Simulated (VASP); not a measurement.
Runs of VASP 6.6.1 on Tm2I3. The structure is that of space group Pm-3m (No. 221), or close to it. The cells are those of the table. The cell was generated, and may not be a known phase.

```tsv
task	cell	k mesh	gap on the mesh (eV)	pressure (GPa)	relaxed volume (Å³/atom)
single point	a = 5.915 Å, 5 atoms	6 × 6 × 6	none	0.1	-
single point	a = 5.697 Å, 5 atoms	4 × 4 × 4	none	4.0	-
relaxation of cell and atoms	relaxed from a = 5.697 Å, 5 atoms	8 × 8 × 8	-	0.0	41.56
single point	a = 5.915 Å, 5 atoms	8 × 8 × 8	none	0.1	-
relaxation of cell and atoms	relaxed from a = 5.915 Å, 5 atoms	6 × 6 × 6	-	0.0	(a)
```

Alike in all rows: level PBE; potentials or basis VASP PAW PBE potentials, release 64 (Tm_3, I), 4f in core; no spin polarisation; cutoff (eV) 500; smearing gaussian 0.1 eV.

Problem. Estimate the missing entries.

Solution. (a) 41.57.

Caveats: spin-orbit coupling is left out, which moves the levels of the heavy elements; the 4f electrons are frozen in the core, so they carry no moment and show no levels; the run has no spin polarisation; an odd number of electrons without spin polarisation forces a metal (at least some runs); a magnetic or distorted state may lie lower (at least some runs); the highest band isn't always empty, so the run may have too few bands (at least some runs); the cell stands under pressure (at least some runs).

A k mesh can miss the band edges, and the runs leave out spin-orbit coupling on I, Tm.

A gap of «none» marks levels without a gap at the run's occupations.

Wall times with 5 atoms in the input: PBE single point (3 runs), 33 s to 2.9 min each; PBE cell relaxation (2 runs), 3.7 to 7.7 min each. They ran on one MPI rank of Intel Xeon 6975P-C (Granite Rapids). Launch command: `mpirun -np 1 vasp_std > vasp.out`. Each time covers all that its run computed. The hosts were shared with other jobs.

A second look at the settings:

There is a warning in the output of one of the VASP runs behind these results (Tm2I3, PBE, 8×8×8 mesh):

```
Your highest band is occupied at some k-points! Unless you are
performing a calculation for an insulator or semiconductor, without
unoccupied bands, you have included TOO FEW BANDS!! Please increase
the parameter NBANDS in file INCAR to ensure that the highest band
is unoccupied at all k-points. It is always recommended to include
a few unoccupied bands to accelerate the convergence of
molecular-dynamics runs (even for insulators or semiconductors),
since the presence of unoccupied bands improves wavefunction
prediction and helps to suppress 'band-crossings'.
```

With 23 bands the highest one wasn't always empty. A run without an empty band can't tell whether further states should be occupied, and if they should, its results are off.

The run was repeated with this line in the INCAR, all else as before:

```
NBANDS = 33
```

The warning no longer appears.

|  | first run | second run |
| --- | --- | --- |
| relaxed volume per atom (Å³) | 41.56 | 41.56 |

Here the values hardly move, which could only be known by checking.

Both runs used VASP 6.6.1, the later one in a build with local bug fixes. The second took 7.2 min on one core of an Intel Xeon Platinum 8375C, on a shared host.
